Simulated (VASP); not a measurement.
## Mn3Sn: input slips in a magnetic run and what they do

Some runs on the magnet Mn3Sn get a fault in the input on purpose. Which of them show, and how? The starting structure is a measured crystal structure from the Crystallography Open Database. The reference starts from antiferromagnetic moments, in one pattern that fits into this cell.

Calculated with VASP 6.6.1; Kohn-Sham DFT with plane waves and PAW; PBEsol.

## 1. The starting structure

It takes space group P6_3/mmc (No. 194, hexagonal). Conventional cell: a = 5.670 Å, b = 5.670 Å, c = 4.530 Å, α = 90.00°, β = 90.00°, γ = 120.00°. Sn has 12 Mn at 2.79 to 2.84 Å nearest. Nearest to Mn lie 4 Sn at 2.79 to 2.84 Å and 8 Mn at 2.80 to 2.84 Å. Farther neighbours are not listed.

## 2. Reference run

File INCAR:

```
SYSTEM = Mn3Sn
PREC = Accurate
ENCUT = 400
EDIFF = 1E-06
NELM = 150
ISMEAR = 1
SIGMA = 0.1
LREAL = .FALSE.
ALGO = Normal
GGA = PS
NBANDS = 69
ISPIN = 2
MAGMOM = 0 0 4 -4 4 -4 4 -4
LMAXMIX = 4
LORBIT = 11
LWAVE = .FALSE.
LCHARG = .FALSE.
KPAR = 4
```

File POSCAR:

```
Mn3Sn
1.0
    5.6700000000      0.0000000000      0.0000000000
   -2.8350000000      4.9103640395      0.0000000000
    0.0000000000      0.0000000000      4.5300000000
Sn Mn
2 6
Direct
    0.6666666667      0.3333333333      0.7500000000
    0.3333333333      0.6666666667      0.2500000000
    0.6659999999      0.8330000000      0.7500000000
    0.8330000000      0.1670000001      0.2500000000
    0.1670000001      0.3340000001      0.7500000000
    0.3340000001      0.1670000001      0.2500000000
    0.1670000001      0.8330000000      0.7500000000
    0.8330000000      0.6659999999      0.2500000000
```

File KPOINTS:

```
Automatic mesh
0
Gamma
6 6 6
0 0 0
```

Potentials, in the order of the species: Sn_d and Mn_pv (PBE family, release 64).

Command:

```console
$ mpirun -np 4 vasp_std
```

The log of the run:

```text
[banner, memory and clock lines left out]
running    4 mpi-ranks, on    1 nodes
 distrk:  each k-point on    1 cores,    4 groups
 distr:  one band on    1 cores,    1 groups

 POSCAR found type information on POSCAR SnMn
 POSCAR found :  2 types and       8 ions
|                                                                             |
|               ----> ADVICE to this user running VASP <----                  |
|                                                                             |
|     You enforced a specific xc type in the INCAR file but a different       |
|     [... a line on the potential file left out ...]
|     I HOPE YOU KNOW WHAT YOU ARE DOING!                                     |
|                                                                             |

 LDA part: xc-table for (Slater+PW92), standard interpolation
 POSCAR, INCAR and KPOINTS ok, starting setup
 FFT: planning ... GRIDC
 FFT: planning ... GRID_SOFT
 FFT: planning ... GRID
 WAVECAR not read
 entering main loop
       N       E                     dE             d eps       ncg     rms          rms(c)
DAV:   1     0.129574549730E+04    0.12957E+04   -0.48417E+04  7975   0.198E+03
DAV:   2     0.973802745094E+02   -0.11984E+04   -0.11622E+04  7728   0.613E+02
DAV:   3    -0.607695606791E+02   -0.15815E+03   -0.14848E+03  7807   0.210E+02
DAV:   4    -0.703135498073E+02   -0.95440E+01   -0.93044E+01  9094   0.539E+01
DAV:   5    -0.705811751508E+02   -0.26763E+00   -0.26688E+00  9250   0.985E+00    0.289E+01
DAV:   6    -0.654973275849E+02    0.50838E+01   -0.77164E+01  8408   0.480E+01    0.203E+01
DAV:   7    -0.644911453075E+02    0.10062E+01   -0.11279E+01  8074   0.215E+01    0.660E+00
DAV:   8    -0.644923673957E+02   -0.12221E-02   -0.56757E-01  8829   0.306E+00    0.267E+00
DAV:   9    -0.644468156465E+02    0.45552E-01   -0.13815E-01  8657   0.203E+00    0.966E-01
DAV:  10    -0.644462674965E+02    0.54815E-03   -0.21553E-02  8177   0.908E-01    0.332E-01
DAV:  11    -0.644458888506E+02    0.37865E-03   -0.25768E-03  9449   0.308E-01    0.169E-01
DAV:  12    -0.644460124882E+02   -0.12364E-03   -0.20724E-04  8623   0.822E-02    0.762E-02
DAV:  13    -0.644460013827E+02    0.11106E-04   -0.48273E-05  8451   0.421E-02    0.226E-02
DAV:  14    -0.644460011703E+02    0.21233E-06   -0.89012E-06  7725   0.179E-02
   1 F= -.64446001E+02 E0= -.64447629E+02  d E =0.488305E-02  mag=    -0.0000
```

Wall time 1.8 min (4 MPI ranks of AMD EPYC 7R43, shared host); peak memory 1.4 GiB; 7.3 min of CPU time.

Lines that name or quote the potential files are left out of all logs, and their timing lines are given in words.

Parts of OUTCAR (step 2):

```text
ion  position               nearest neighbor table
   1  0.667  0.333  0.750-   4 2.79   4 2.79   6 2.79   6 2.79   8 2.79   8 2.79   3 2.84   7 2.84
                             5 2.84   5 2.84   7 2.84   3 2.84
   2  0.333  0.667  0.250-   7 2.79   7 2.79   3 2.79   3 2.79   5 2.79   5 2.79   8 2.84   4 2.84
                             6 2.84   6 2.84   4 2.84   8 2.84
   3  0.666  0.833  0.750-   2 2.79   2 2.79   4 2.80   4 2.80   8 2.80   8 2.80   7 2.83   5 2.83
                             1 2.84   1 2.84   5 2.84   7 2.84
   4  0.833  0.167  0.250-   1 2.79   1 2.79   5 2.80   5 2.80   3 2.80   3 2.80   8 2.83   6 2.83
                             2 2.84   2 2.84   6 2.84   8 2.84
   5  0.167  0.334  0.750-   2 2.79   2 2.79   6 2.80   6 2.80   4 2.80   4 2.80   3 2.83   7 2.83
                             1 2.84   1 2.84   7 2.84   3 2.84
   6  0.334  0.167  0.250-   1 2.79   1 2.79   5 2.80   5 2.80   7 2.80   7 2.80   8 2.83   4 2.83
                             2 2.84   2 2.84   4 2.84   8 2.84
   7  0.167  0.833  0.750-   2 2.79   2 2.79   8 2.80   8 2.80   6 2.80   6 2.80   3 2.83   5 2.83
                             1 2.84   1 2.84   5 2.84   3 2.84
   8  0.833  0.666  0.250-   1 2.79   1 2.79   7 2.80   7 2.80   3 2.80   3 2.80   4 2.83   6 2.83
                             2 2.84   2 2.84   6 2.84   4 2.84

  LATTYP: Found a hexagonal cell.
 ALAT       =     5.6700000000
 C/A-ratio  =     0.7989417989

 Subroutine GETGRP returns: Found 24 space group operations
 (whereof 12 operations were pure point group operations)

The static configuration has the point symmetry D_3d.
 The point group associated with its full space group is D_6h.

 Found     28 irreducible k-points:

   k-points           NKPTS =     28   k-points in BZ     NKDIM =     28   number of bands    NBANDS=     69

   dimension x,y,z NGX =    40 NGY =   40 NGZ =   30
   dimension x,y,z NGXF=    80 NGYF=   80 NGZF=   60

   ENCUT  =  400.0 eV  29.40 Ry    5.42 a.u.   9.25  9.25  7.39*2*pi/ulx,y,z

   NELECT =     106.0000    total number of electrons

 k-points in reciprocal lattice and weights: Automatic mesh
   0.00000000  0.00000000  0.00000000       0.005
   0.16666667  0.00000000  0.00000000       0.028
   0.33333333  0.00000000  0.00000000       0.028
   0.50000000  0.00000000  0.00000000       0.014
   0.16666667  0.16666667  0.00000000       0.028
   0.33333333  0.16666667  0.00000000       0.056
   0.33333333  0.33333333  0.00000000       0.009
   0.00000000  0.00000000  0.16666667       0.009
   0.16666667  0.00000000  0.16666667       0.056
[...]
0.33333333  0.16666667  0.50000000       0.056
   0.33333333  0.33333333  0.50000000       0.009

 average (electrostatic) potential at core
       1 -97.5629       2 -97.5629       3 -65.4729       4 -65.4729       5 -65.4729
       6 -65.4729       7 -65.4729       8 -65.4729

 E-fermi :   8.8073

 spin component 1
 k-point     1 :       0.0000    0.0000    0.0000
  band No.  band energies     occupation
    ...
     51       8.4624      1.00001
     52       8.5982      1.00590
     53       8.5982      1.00590
     54       8.7603      0.85348
     55       8.7603      0.85348
     56       9.3682     -0.00000
     57       9.3682     -0.00000
     58      10.2120     -0.00000
     59      10.2120     -0.00000
     60      10.3109     -0.00000
    ...

 k-point     2 :       0.1667    0.0000    0.0000
  band No.  band energies     occupation
    ...
     49       7.8080      1.00000
     50       8.2931      1.00000
     51       8.3702      1.00000
     52       8.6922      1.03453
     53       8.7442      0.93332
     54       8.8362      0.26628
     55       8.8922     -0.00146
     56       9.2490     -0.00000
     57       9.3113     -0.00000
     58      10.1232     -0.00000
    ...

 k-point     3 :       0.3333    0.0000    0.0000
  band No.  band energies     occupation
    ...
     48       7.7712      1.00000
     49       7.9152      1.00000
     50       8.2129      1.00000
     51       8.3517      1.00000
     52       8.6983      1.03215
     53       8.9468     -0.03196
     54       9.0195     -0.00529
     55       9.1654     -0.00000
     56       9.1800     -0.00000
     57       9.2820     -0.00000
    ...

 k-point     4 :       0.5000    0.0000    0.0000
  band No.  band energies     occupation
    ...
     48       7.9138      1.00000
     49       7.9336      1.00000
     50       8.1999      1.00000
     51       8.4062      1.00000
     52       8.6814      1.03528
     53       9.0239     -0.00451
     54       9.0881     -0.00026
     55       9.1429     -0.00001
     56       9.2769     -0.00000
     57       9.3364     -0.00000
    ...

 k-point     5 :       0.1667    0.1667    0.0000
  band No.  band energies     occupation
    ...
     48       7.7638      1.00000
     49       7.9100      1.00000
     50       8.2334      1.00000
     51       8.3407      1.00000
     52       8.7129      1.01833
     53       8.8812      0.02733
     54       8.9686     -0.02248
     55       9.1050     -0.00011
     56       9.1707     -0.00000
     57       9.2378     -0.00000
    ...

 k-point     6 :       0.3333    0.1667    0.0000
  band No.  band energies     occupation
    ...
     48       7.9276      1.00000
     49       8.0072      1.00000
     50       8.2184      1.00000
     51       8.3656      1.00000
     52       8.6931      1.03429
     53       8.9174     -0.03268
     54       9.0336     -0.00312
     55       9.1422     -0.00001
     56       9.2953     -0.00000
     57       9.3282     -0.00000
    ...

  Total      -10.5513802    -10.5513802     -8.8283913      0.0000000      0.0000000      0.0000000
  in kB     -134.0370636   -134.0370636   -112.1494648      0.0000000      0.0000000      0.0000000
  external PRESSURE =    -126.7411974 kB  Pullay stress =       0.0000000 kB

  energy-cutoff  :      400.00
  volume of cell :      126.12
      direct lattice vectors                 reciprocal lattice vectors
     5.670000000  0.000000000  0.000000000     0.176366843  0.101825444  0.000000000
    -2.835000000  4.910364040  0.000000000     0.000000000  0.203650889  0.000000000
     0.000000000  0.000000000  4.530000000     0.000000000  0.000000000  0.220750552

 POSITION                                       TOTAL-FORCE (eV/Angst)
 -----------------------------------------------------------------------------------
      2.83500      1.63679      3.39750         0.000000     -0.000000      0.000000
     -0.00000      3.27358      1.13250         0.000000     -0.000000     -0.000000
      1.41466      4.09033      3.39750         0.285452      0.164806     -0.000000
      4.24966      0.82003      1.13250         0.285452     -0.164806     -0.000000
      0.00000      1.64006      3.39750         0.000000     -0.329612     -0.000000
      1.42034      0.82003      1.13250        -0.285452     -0.164806      0.000000
     -1.41466      4.09033      3.39750        -0.285452      0.164806      0.000000
      2.83500      3.27030      1.13250         0.000000      0.329612      0.000000
 -----------------------------------------------------------------------------------
    total drift:                               -0.000001     -0.000000      0.000000

  FREE ENERGIE OF THE ION-ELECTRON SYSTEM (eV)
  ---------------------------------------------------
  free  energy   TOTEN  =       -64.4460011703 eV

  energy  without entropy=      -64.4508842230  energy(sigma->0) =      -64.44762885

 total charge
# of ion       s       p       d       tot
------------------------------------------
    1        1.090   1.365  10.043  12.498
    2        1.090   1.365  10.043  12.498
    3        0.295   6.228   5.048  11.570
    4        0.295   6.228   5.048  11.570
    5        0.295   6.228   5.048  11.570
    6        0.295   6.228   5.048  11.570
    7        0.295   6.228   5.048  11.570
    8        0.295   6.228   5.048  11.570
--------------------------------------------------
tot          3.948  40.099  50.371  94.418

 magnetization (x)
# of ion       s       p       d       tot
------------------------------------------
    1        0.010  -0.021   0.003  -0.008
    2       -0.010   0.021  -0.003   0.008
    3        0.018   0.021   2.897   2.936
    4       -0.018  -0.021  -2.897  -2.936
    5        0.018   0.021   2.897   2.936
    6       -0.018  -0.021  -2.897  -2.936
    7        0.018   0.021   2.897   2.936
    8       -0.018  -0.021  -2.897  -2.936
--------------------------------------------------
tot          0.000   0.000   0.000   0.000

[... 1 further part left out ...]
```

The PAW data sets were made with PBE, which is usual practice but a small mismatch for other functionals. At this level the cell is under a tension of 12.7 GPa, so at these settings it is away from equilibrium.

Reference: the moments inside the Mn spheres have a mean size of 2.94 μB, and the cell carries 0.00 μB, with no gap.

## 3. Run with a k mesh far too coarse

A slip made on purpose: a k mesh far too coarse. Against step 2 the input has a 1×1×1 mesh (also changed: NELM, NCORE and KPAR).

Changes to INCAR since step 2:

```diff
@@ -4,3 +4,3 @@
 EDIFF = 1E-06
-NELM = 150
+NELM = 60
 ISMEAR = 1
@@ -17,2 +17,2 @@
 LCHARG = .FALSE.
-KPAR = 4
+NCORE = 4
```

POSCAR is that of step 2.

File KPOINTS:

```
Automatic mesh
0
Gamma
1 1 1
0 0 0
```

Command:

```console
$ mpirun -np 4 vasp_std
```

The log of the run:

```text
[banner, memory and clock lines left out]
running    4 mpi-ranks, on    1 nodes
[...]
[... a notice as in an earlier step ...]

 LDA part: xc-table for (Slater+PW92), standard interpolation
 POSCAR, INCAR and KPOINTS ok, starting setup
[...]
entering main loop
       N       E                     dE             d eps       ncg     rms          rms(c)
DAV:   1     0.126232006084E+04    0.12623E+04   -0.48686E+04   276   0.195E+03
DAV:   2     0.916347038400E+02   -0.11707E+04   -0.11352E+04   276   0.597E+02
DAV:   3    -0.590829371923E+02   -0.15072E+03   -0.14205E+03   276   0.207E+02
DAV:   4    -0.678969309201E+02   -0.88140E+01   -0.85673E+01   328   0.521E+01
[...]
DAV:  14    -0.622395158861E+02   -0.42045E-03   -0.77418E-04   360   0.123E-01    0.647E-02
DAV:  15    -0.622395052336E+02    0.10653E-04   -0.97644E-05   296   0.637E-02    0.356E-02
DAV:  16    -0.622395060247E+02   -0.79111E-06   -0.79833E-06   248   0.162E-02
   1 F= -.62239506E+02 E0= -.62247473E+02  d E =0.238998E-01  mag=    -0.0000
```

Wall time 12 s (4 MPI ranks); peak memory 0.42 GiB.

OUTCAR, selected parts (step 3):

```text
  Total       -3.4353430     -3.4353430    -15.3679241      0.0000000     -0.0000000      0.0000000
  in kB      -43.6400996    -43.6400996   -195.2229351      0.0000000     -0.0000000      0.0000000
  external PRESSURE =     -94.1677114 kB  Pullay stress =       0.0000000 kB

 POSITION                                       TOTAL-FORCE (eV/Angst)
 -----------------------------------------------------------------------------------
      2.83500      1.63679      3.39750        -0.000000     -0.000000      0.000000
     -0.00000      3.27358      1.13250        -0.000000     -0.000000     -0.000000
      1.41466      4.09033      3.39750        -0.220237     -0.127154      0.000000
      4.24966      0.82003      1.13250        -0.220237      0.127154      0.000000
      0.00000      1.64006      3.39750        -0.000000      0.254308     -0.000000
      1.42034      0.82003      1.13250         0.220237      0.127154     -0.000000
     -1.41466      4.09033      3.39750         0.220237     -0.127154      0.000000
      2.83500      3.27030      1.13250        -0.000000     -0.254308      0.000000
 -----------------------------------------------------------------------------------
    total drift:                               -0.000001     -0.000000      0.000000

  FREE ENERGIE OF THE ION-ELECTRON SYSTEM (eV)
  ---------------------------------------------------
  free  energy   TOTEN  =       -62.2395060247 eV

  energy  without entropy=      -62.2634058287  energy(sigma->0) =      -62.24747263

 magnetization (x)
# of ion       s       p       d       tot
------------------------------------------
    1        0.044   0.133   0.033   0.209
    2       -0.044  -0.133  -0.033  -0.209
    3        0.012   0.016   2.766   2.794
    4       -0.012  -0.016  -2.766  -2.794
    5        0.012   0.016   2.766   2.794
    6       -0.012  -0.016  -2.766  -2.794
    7        0.012   0.016   2.766   2.794
    8       -0.012  -0.016  -2.766  -2.794
--------------------------------------------------
tot         -0.000   0.000  -0.000  -0.000

[... 1 part as in an earlier step ...]

[... 2 further parts left out ...]
[key lines of the parts left out:]
E-fermi :   8.6412
```

A k mesh far too coarse: the moments inside the Mn spheres have a mean size of 2.79 μB, and the cell carries 0.00 μB.

(Continued in part 2 of 2.)

[Lines on the potential files, build, host, timing and source positions are cut from VASP's logs without a mark.]

[Logs are printed without paths, hosts, clocks, repeated set-up lines and the standing remarks that a program may print on its own settings, such as how far it seeks lower states.]

[Hosts, paths, dates, database ids (printed as entryN), source tags and the programs' standing remarks are cut or masked in the printed files.]
